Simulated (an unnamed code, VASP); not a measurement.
**MoS2 in two plane-wave programs**

One calculation is typed for both programs; each brings its own data sets. How far apart do they land? The cell is taken from a series of runs on this material, whose earlier steps may have relaxed, scaled, displaced or heated it; both programs get it as it stands.

Calculated with the unnamed code; plane waves, with VASP 6.6.1 beside it; G0W0 gap at PBE.

## (1) The starting structure

The structure is hexagonal, space group P6_3/mmc (No. 194). The conventional cell has a = 3.158 Å, b = 3.158 Å, c = 12.288 Å, α = 90.00°, β = 90.00°, γ = 120.00°. Nearest to Mo lie 6 S at 2.40 Å. Nearest to S lie 3 Mo at 2.40 Å. Farther neighbours and most contacts between anions are not listed.

## (2) VASP: G0W0 gap, PBE

Quasiparticle shifts depend on high empty states and on the cores, so they are the hardest test of two PAW sets.

Lines of VASP's logs that name or quote its potential files are left out.

The run reads the wave functions of an earlier VASP run, which isn't shown here.

The input, INCAR:

```
SYSTEM = MoS2
PREC = Accurate
ENCUT = 370
ISMEAR = 0
SIGMA = 0.01
LREAL = .FALSE.
GGA = PE
NBANDS = 208
LASPH = .TRUE.
ALGO = EVGW0
NELMGW = 1
ENCUTGW = 80
NOMEGA = 64
PRECFOCK = Fast
NBANDSGW = 40
LWAVE = .FALSE.
LCHARG = .FALSE.
```

The input, POSCAR:

```
MoS2
1.0
    3.1579598862      0.0000000000      0.0000000000
   -1.5789799431      2.7348734856      0.0000000000
    0.0000000000      0.0000000000     12.2880904366
Mo S
2 4
Direct
    0.3333333333      0.6666666667      0.2500000000
    0.6666666667      0.3333333333      0.7500000000
    0.3333333333      0.6666666667      0.6226282261
    0.6666666667      0.3333333333      0.1226282261
    0.3333333333      0.6666666667      0.8773717739
    0.6666666667      0.3333333333      0.3773717739
```

The input, KPOINTS:

```
Automatic mesh
0
Gamma
6 6 2
0 0 0
```

The projector-augmented-wave data sets are Mo_sv_GW and S_GW (PBE family, release 64).

On the command line:

```console
mpirun -np 8 vasp_std
```

Numbers of over 12 decimals in the logs are rounded to 6 here.

The log of the run:

```text
[banner, memory and clock lines left out]
running    8 mpi-ranks, on    1 nodes
 distrk:  each k-point on    8 cores,    1 groups
 distr:  one band on    1 cores,    8 groups

 POSCAR found type information on POSCAR MoS
 POSCAR found :  2 types and       6 ions
|                                                                             |
|           W    W    AA    RRRRR   N    N  II  N    N   GGGG   !!!           |
|           W    W   A  A   R    R  NN   N  II  NN   N  G    G  !!!           |
|           W    W  A    A  R    R  N N  N  II  N N  N  G       !!!           |
|           W WW W  AAAAAA  RRRRR   N  N N  II  N  N N  G  GGG   !            |
|           WW  WW  A    A  R   R   N   NN  II  N   NN  G    G                |
|           W    W  A    A  R    R  N    N  II  N    N   GGGG   !!!           |
|                                                                             |
|     For optimal performance we recommend to set                             |
|       NCORE = 2 up to number-of-cores-per-socket                            |
|     NCORE specifies how many cores store one orbital (NPAR=cpu/NCORE).      |
|     This setting can greatly improve the performance of VASP for DFT.       |
|     The default, NCORE=1 might be grossly inefficient on modern             |
|     multi-core architectures or massively parallel machines. Do your [...]  |
|     Unfortunately you need to use the default for GW and RPA                |
|     calculations (for HF NCORE is supported but not extensively tested      |
|     yet).                                                                   |
|                                                                             |

|                                                                             |
|           W    W    AA    RRRRR   N    N  II  N    N   GGGG   !!!           |
|           W    W   A  A   R    R  NN   N  II  NN   N  G    G  !!!           |
|           W    W  A    A  R    R  N N  N  II  N N  N  G       !!!           |
|           W WW W  AAAAAA  RRRRR   N  N N  II  N  N N  G  GGG   !            |
|           WW  WW  A    A  R   R   N   NN  II  N   NN  G    G                |
|           W    W  A    A  R    R  N    N  II  N    N   GGGG   !!!           |
|                                                                             |
|     The default for ENCUTGWSOFT is different in this version of VASP.       |
|     please manually set ENCUTGWSOFT =80 in the INCAR file.                  |
|                                                                             |

 LDA part: xc-table for (Slater+PW92), standard interpolation
 found WAVECAR, reading the header
 POSCAR, INCAR and KPOINTS ok, starting setup
 FFT: planning ... GRIDC
 FFT: planning ... GRID_SOFT
 FFT: planning ... GRID
 reading WAVECAR
 the WAVECAR file was read successfully
 initial charge from wavefunction

 The Fermi energy was updated, please check that it is located mid-gap
 values below the HOMO (VB) or above the LUMO (CB) will cause erroneous energies
 E-fermi :   8.0246

 calculate exact exchange contribution
 the WAVEDER file was read successfully
|                                                                             |
|           W    W    AA    RRRRR   N    N  II  N    N   GGGG   !!!           |
|           W    W   A  A   R    R  NN   N  II  NN   N  G    G  !!!           |
|           W    W  A    A  R    R  N N  N  II  N N  N  G       !!!           |
|           W WW W  AAAAAA  RRRRR   N  N N  II  N  N N  G  GGG   !            |
|           WW  WW  A    A  R   R   N   NN  II  N   NN  G    G                |
|           W    W  A    A  R    R  N    N  II  N    N   GGGG   !!!           |
|                                                                             |
|     Automatic setting of frequency mesh for GW failed. Frequency mesh       |
|     properly not suitable for determining QP energies. Consider             |
|     increasing number of kpoints.                                           |
|                                                                             |

energies w=
    0.000    0.000    0.691    0.000    1.379    0.000    2.065    0.000
    2.746    0.000    3.422    0.000    4.090    0.000    4.750    0.000
    5.402    0.000    6.045    0.000    6.679    0.000    7.304    0.000
    7.921    0.000    8.529    0.000    9.130    0.000    9.723    0.000
   10.311    0.000   10.893    0.000   11.471    0.000   12.046    0.000
   12.619    0.000   13.192    0.000   13.765    0.000   14.340    0.000
   14.919    0.000   15.503    0.000   16.093    0.000   16.692    0.000
   17.302    0.000   17.923    0.000   18.561    0.000   19.214    0.000
   19.888    0.000   20.585    0.000   21.308    0.000   22.062    0.000
   22.849    0.000   23.676    0.000   24.548    0.000   25.471    0.000
   26.453    0.000   27.502    0.000   28.630    0.000   29.847    0.000
   31.171    0.000   32.616    0.000   34.205    0.000   35.964    0.000
   37.929    0.000   40.139    0.000   42.648    0.000   45.524    0.000
   48.861    0.000   52.779    0.000   57.452    0.000   63.118    0.000
   70.136    0.000   79.047    0.000   90.729    0.000  106.695    0.000
  129.792    0.000  166.097    0.000  231.304    0.000  382.233    0.000
 responsefunction array rank=     184
 LDA part: xc-table for (Slater+PW92), standard interpolation

 allocating   8 responsefunctions rank=   184
 shmem allocating  64 responsefunctions rank=   184
 response function shared by NCSHMEM nodes    1
 Doing            8  frequencies on each core in blocks of           64
NQ=   1    0.0000    0.0000    0.0000,
|.........|.........|.........|.........|.........|.........|.........|.........
 performed        914000 updates of chi_q(r,r)
 total number of BLAS operations        189.61 Gflops
NQ=   2    0.1667   -0.0000    0.0000,
|.........|.........|.........|.........|.........|.........|.........|.........
 performed       2593000 updates of chi_q(r,r)
 total number of BLAS operations        625.02 Gflops
NQ=   3    0.3333   -0.0000    0.0000,
|.........|.........|.........|.........|.........|.........|.........|.........
 performed       4272000 updates of chi_q(r,r)
 total number of BLAS operations       1050.80 Gflops
NQ=   4    0.5000   -0.0000    0.0000,
|.........|.........|.........|.........|.........|.........|.........|.........
 performed       5519000 updates of chi_q(r,r)
 total number of BLAS operations       1339.15 Gflops
NQ=   5    0.1667    0.1667    0.0000,
|.........|.........|.........|.........|.........|.........|.........|.........
 performed       7198000 updates of chi_q(r,r)
 total number of BLAS operations       1727.52 Gflops
NQ=   6    0.3333    0.1667    0.0000,
|.........|.........|.........|.........|.........|.........|.........|.........
 performed       9077000 updates of chi_q(r,r)
 total number of BLAS operations       2172.34 Gflops
NQ=   7    0.3333    0.3333    0.0000,
|.........|.........|.........|.........|.........|.........|.........|.........
 performed      10157000 updates of chi_q(r,r)
 total number of BLAS operations       2399.25 Gflops
NQ=   8    0.0000    0.0000    0.5000,
|.........|.........|.........|.........|.........|.........|.........|.........
 performed      11071000 updates of chi_q(r,r)
 total number of BLAS operations       2591.22 Gflops
NQ=   9    0.1667   -0.0000    0.5000,
|.........|.........|.........|.........|.........|.........|.........|.........
 performed      12750000 updates of chi_q(r,r)
 total number of BLAS operations       2988.79 Gflops
NQ=  10    0.3333   -0.0000    0.5000,
|.........|.........|.........|.........|.........|.........|.........|.........
 performed      14429000 updates of chi_q(r,r)
 total number of BLAS operations       3377.16 Gflops
NQ=  11    0.5000   -0.0000    0.5000,
|.........|.........|.........|.........|.........|.........|.........|.........
 performed      15676000 updates of chi_q(r,r)
 total number of BLAS operations       3700.42 Gflops
NQ=  12    0.1667    0.1667    0.5000,
|.........|.........|.........|.........|.........|.........|.........|.........
 performed      17355000 updates of chi_q(r,r)
 total number of BLAS operations       4088.80 Gflops
NQ=  13    0.3333    0.1667    0.5000,
|.........|.........|.........|.........|.........|.........|.........|.........
 performed      19234000 updates of chi_q(r,r)
 total number of BLAS operations       4533.62 Gflops
NQ=  14    0.3333    0.3333    0.5000,
|.........|.........|.........|.........|.........|.........|.........|.........
 performed      20314000 updates of chi_q(r,r)
 total number of BLAS operations       4777.65 Gflops
 resolving degeneracies of screened two electron integrals

 calculate QP shifts <psi_nk| G(iteration)W_0 |psi_nk>: iteration 1
 entering main loop
```

Hardware: 8 MPI ranks of Intel Xeon Platinum 8375C at 2.90GHz (Ice Lake), shared host.

OUTCAR, selected parts (step 2):

```text
ion  position               nearest neighbor table
   1  0.333  0.667  0.250-   4 2.40   6 2.40   4 2.40   6 2.40   4 2.40   6 2.40
   2  0.667  0.333  0.750-   3 2.40   5 2.40   3 2.40   5 2.40   3 2.40   5 2.40
   3  0.333  0.667  0.623-   2 2.40   2 2.40   2 2.40
   4  0.667  0.333  0.123-   1 2.40   1 2.40   1 2.40
   5  0.333  0.667  0.877-   2 2.40   2 2.40   2 2.40
   6  0.667  0.333  0.377-   1 2.40   1 2.40   1 2.40

  LATTYP: Found a hexagonal cell.
 ALAT       =     3.1579598862
 C/A-ratio  =     3.8911483614

 Subroutine GETGRP returns: Found 24 space group operations
 (whereof 12 operations were pure point group operations)

The static configuration has the point symmetry D_3d.
 The point group associated with its full space group is D_6h.

 Found     14 irreducible k-points:

   k-points           NKPTS =     14   k-points in BZ     NKDIM =     72   number of bands    NBANDS=    208

   dimension x,y,z NGX =    20 NGY =   20 NGZ =   80
   dimension x,y,z NGXF=    40 NGYF=   40 NGZF=  160

   ENCUT  =  370.0 eV  27.19 Ry    5.21 a.u.   4.95  4.95 19.27*2*pi/ulx,y,z

   NELECT =      52.0000    total number of electrons

  energy-cutoff  :      370.00
  volume of cell :      106.13
      direct lattice vectors                 reciprocal lattice vectors
     3.157959886  0.000000000  0.000000000     0.316660134  0.182823813  0.000000000
    -1.578979943  2.734873486  0.000000000     0.000000000  0.365647627  0.000000000
     0.000000000  0.000000000 12.288090437     0.000000000  0.000000000  0.081379609

 k-points in reciprocal lattice and weights: Automatic mesh
   0.00000000  0.00000000  0.00000000       0.014
   0.16666667 -0.00000000  0.00000000       0.083
   0.33333333 -0.00000000  0.00000000       0.083
   0.50000000 -0.00000000  0.00000000       0.042
   0.16666667  0.16666667  0.00000000       0.083
   0.33333333  0.16666667  0.00000000       0.167
   0.33333333  0.33333333  0.00000000       0.028
   0.00000000  0.00000000  0.50000000       0.014
   0.16666667 -0.00000000  0.50000000       0.083
[...]
0.33333333  0.16666667  0.50000000       0.167
   0.33333333  0.33333333  0.50000000       0.028

 E-fermi :   8.0246

 QP shifts <psi_nk| G(iteration)W_0 |psi_nk>: iteration 1
 for sc-GW calculations column KS-energies equals QP-energies in previous step
 and V_xc(KS)=  KS-energies - (<T + V_ion + V_H > + <T+V_H+V_ion>^1  + <V_x>^1)
 k-point   1 :       0.0000    0.0000    0.0000
  band No.  KS-energies  QP-energies   sigma(KS)   V_xc(KS)     V^pw_x(r,r')   Z            occupation Imag(sigma)
    ...
     23       5.4659       5.5934     -15.9300     -16.0998     -17.7091       0.7509       2.0000       0.1869
     24       6.4021       6.3761     -14.5781     -14.5435     -16.3108       0.7539       2.0000       0.1788
     25       6.4021       6.3761     -14.5781     -14.5435     -16.3108       0.7539       2.0000       0.1788
     26       7.5870       7.8080     -15.9882     -16.2823     -16.8413       0.7514       2.0000       0.1064
     27       9.7103      10.4408     -14.6746     -15.6452     -10.9073       0.7526       0.0000      -0.2157
     28       9.7103      10.4408     -14.6746     -15.6452     -10.9073       0.7526       0.0000      -0.2157
     29       9.7389      10.4599     -14.5841     -15.5425     -10.7930       0.7523       0.0000      -0.2179
     30       9.7389      10.4599     -14.5841     -15.5425     -10.7930       0.7523       0.0000      -0.2179
    ...

 k-point   2 :       0.1667   -0.0000    0.0000
  band No.  KS-energies  QP-energies   sigma(KS)   V_xc(KS)     V^pw_x(r,r')   Z            occupation Imag(sigma)
    ...
     23       5.5235       5.3754     -14.0929     -13.8965     -16.3013       0.7547       2.0000       0.2102
     24       6.3730       6.5126     -15.4328     -15.6194     -16.7788       0.7481       2.0000       0.1681
     25       6.4248       6.2789     -14.0176     -13.8248     -16.1763       0.7568       2.0000       0.1860
     26       6.8090       6.9729     -15.5512     -15.7694     -16.7503       0.7510       2.0000       0.1423
     27       9.0853       9.7091     -14.3759     -15.2044     -10.7918       0.7529       0.0000      -0.2008
     28       9.4570      10.1295     -14.7412     -15.6412     -11.1677       0.7472       0.0000      -0.2171
     29       9.4747      10.2359     -14.9303     -15.9350     -10.9845       0.7576       0.0000      -0.2128
     30       9.6579      10.3486     -15.0363     -15.9625     -11.2808       0.7458       0.0000      -0.2386
    ...

 k-point   3 :       0.3333   -0.0000    0.0000
  band No.  KS-energies  QP-energies   sigma(KS)   V_xc(KS)     V^pw_x(r,r')   Z            occupation Imag(sigma)
    ...
     23       5.5315       5.3792     -14.2040     -13.9999     -16.6675       0.7465       2.0000       0.2329
     24       5.6485       5.6332     -15.0099     -14.9895     -17.1548       0.7515       2.0000       0.2072
     25       5.7676       5.8241     -14.8336     -14.9087     -16.3893       0.7515       2.0000       0.1967
     26       6.0325       6.1271     -15.2150     -15.3411     -16.7227       0.7499       2.0000       0.1825
     27       8.9815       9.6724     -15.1615     -16.0824     -11.3709       0.7502       0.0000      -0.2088
     28       9.0987       9.8800     -15.9484     -16.9983     -12.1808       0.7442       0.0000      -0.2141
     29       9.2601      10.0466     -16.0290     -17.0899     -12.2090       0.7414       0.0000      -0.2241
     30       9.7109      10.4685     -15.7746     -16.7945     -11.7423       0.7428       0.0000      -0.2581
    ...

 k-point   4 :       0.5000   -0.0000    0.0000
  band No.  KS-energies  QP-energies   sigma(KS)   V_xc(KS)     V^pw_x(r,r')   Z            occupation Imag(sigma)
    ...
     23       5.8684       5.7560     -14.2197     -14.0707     -16.3981       0.7547       2.0000       0.1983
     24       6.0747       5.9926     -14.4272     -14.3185     -16.5201       0.7562       2.0000       0.1874
     25       6.1768       6.1020     -14.0993     -14.0010     -15.6273       0.7612       2.0000       0.1687
     26       6.3012       6.3218     -14.7250     -14.7522     -16.1664       0.7565       2.0000       0.1639
     27       9.2243      10.1233     -17.2035     -18.4237     -13.1219       0.7368       0.0000      -0.2376
     28       9.2707      10.1655     -17.1881     -18.4059     -13.0796       0.7348       0.0000      -0.2416
     29       9.6124      10.4239     -16.4332     -17.5324     -12.1764       0.7383       0.0000      -0.2688
     30       9.8877      10.7351     -16.8603     -18.0131     -12.4811       0.7352       0.0000      -0.2936
    ...

[... 4 further parts left out ...]
```

## A fault in the set-up: too few frequencies

The log of VASP's run of step 2 flags a fault:

```text
 -----------------------------------------------------------------------------
|                                                                             |
|           W    W    AA    RRRRR   N    N  II  N    N   GGGG   !!!           |
|           W    W   A  A   R    R  NN   N  II  NN   N  G    G  !!!           |
|           W    W  A    A  R    R  N N  N  II  N N  N  G       !!!           |
|           W WW W  AAAAAA  RRRRR   N  N N  II  N  N N  G  GGG   !            |
|           WW  WW  A    A  R   R   N   NN  II  N   NN  G    G                |
|           W    W  A    A  R    R  N    N  II  N    N   GGGG   !!!           |
|                                                                             |
|     Automatic setting of frequency mesh for GW failed. Frequency mesh       |
|     properly not suitable for determining QP energies. Consider             |
|     increasing number of kpoints.                                           |
|                                                                             |
 -----------------------------------------------------------------------------
```

With NOMEGA = 64 and the range left to VASP, the grid reaches 382 eV, and near 10 eV its points lie 0.59 eV apart. Its first step, 0.69 eV, is too large beside a starting gap of 0.88 eV. The warning suggests more k points, but the grid itself can be refined on the same mesh. Unless CSHIFT is set, fewer frequencies also mean a wider broadening of the response, and a wide broadening shifts the quasiparticle levels.

The rerun takes more frequencies, sets the end of the grid's dense part (OMEGAMAX), and fixes CSHIFT so that grid and broadening can be tested one at a time. After a fresh ground state and empty bands, the GW step runs with these changes:

```diff
-NOMEGA = 64
+NOMEGA = 384
+MAXMEM = 1400
+OMEGAMAX = 30
+CSHIFT = 0.2
```

MAXMEM only caps each rank's memory. Started by `mpirun -np 16 vasp_std`, it gives these band edges in OUTCAR:

```text
 k-point   1 :       0.0000    0.0000    0.0000
  band No.  KS-energies  QP-energies   sigma(KS)   V_xc(KS)     V^pw_x(r,r')   Z            occupation Imag(sigma)
    ...
     26       7.5870       7.8287     -15.9579     -16.2823     -16.8413       0.7451       2.0000       0.0205
    ...
 k-point   5 :       0.1667    0.1667    0.0000
  band No.  KS-energies  QP-energies   sigma(KS)   V_xc(KS)     V^pw_x(r,r')   Z            occupation Imag(sigma)
    ...
     27       8.4623       8.9980     -14.3024     -15.0132     -10.8266       0.7536       0.0000      -0.0347
```

The series that tests it:

| run | NOMEGA | OMEGAMAX (eV) | CSHIFT (eV) | spacing near 10 eV (eV) | grid warning | gap (eV) |
| --- | --- | --- | --- | --- | --- | --- |
| first run | 64 | default | default | 0.59 | yes | 1.247 |
| the same again | 64 | default | default | 0.59 | yes | 1.247 |
| test | 192 | 30 | 0.4 | 0.31 | no | 1.182 |
| test | 192 | 30 | 0.2 | 0.31 | no | 1.170 |
| rerun | 384 | 30 | 0.2 | 0.15 | no | 1.169 |

Doubling the grid from 192 to 384 points moves the gap by 1 meV, and the warning is gone. Halving the broadening from 0.4 to 0.2 eV moves it by 12 meV. That leaves about 0.02 eV of doubt from the frequency integration. The first run was on 8 MPI ranks of Intel Xeon Platinum 8375C at 2.90GHz (Ice Lake), shared host. The new runs used another build of VASP 6.6.1, on 16 MPI ranks of AMD EPYC (Zen 3) in a virtual machine, shared host.

The quasiparticle gap on this mesh is 1.17 eV, not 1.25 eV: the first grid put it 0.08 eV (7 %) too high. The smallest direct gap goes from 2.19 to 2.12 eV. Any other number that rests on VASP's first quasiparticle levels is still that of the coarse grid. The reruns keep the bands, response cutoff and k mesh of the first, so they say nothing about convergence in those.

(Continued in part 2 of 2.)

[Lines on the potential files, build, host, timing and source positions are cut from VASP's logs without a mark.]

[Logs are printed without paths, hosts, clocks, repeated set-up lines and the standing remarks that a program may print on its own settings, such as how far it seeks lower states.]

[Hosts, paths, dates, database ids (printed as entryN), source tags and the programs' standing remarks are cut or masked in the printed files.]
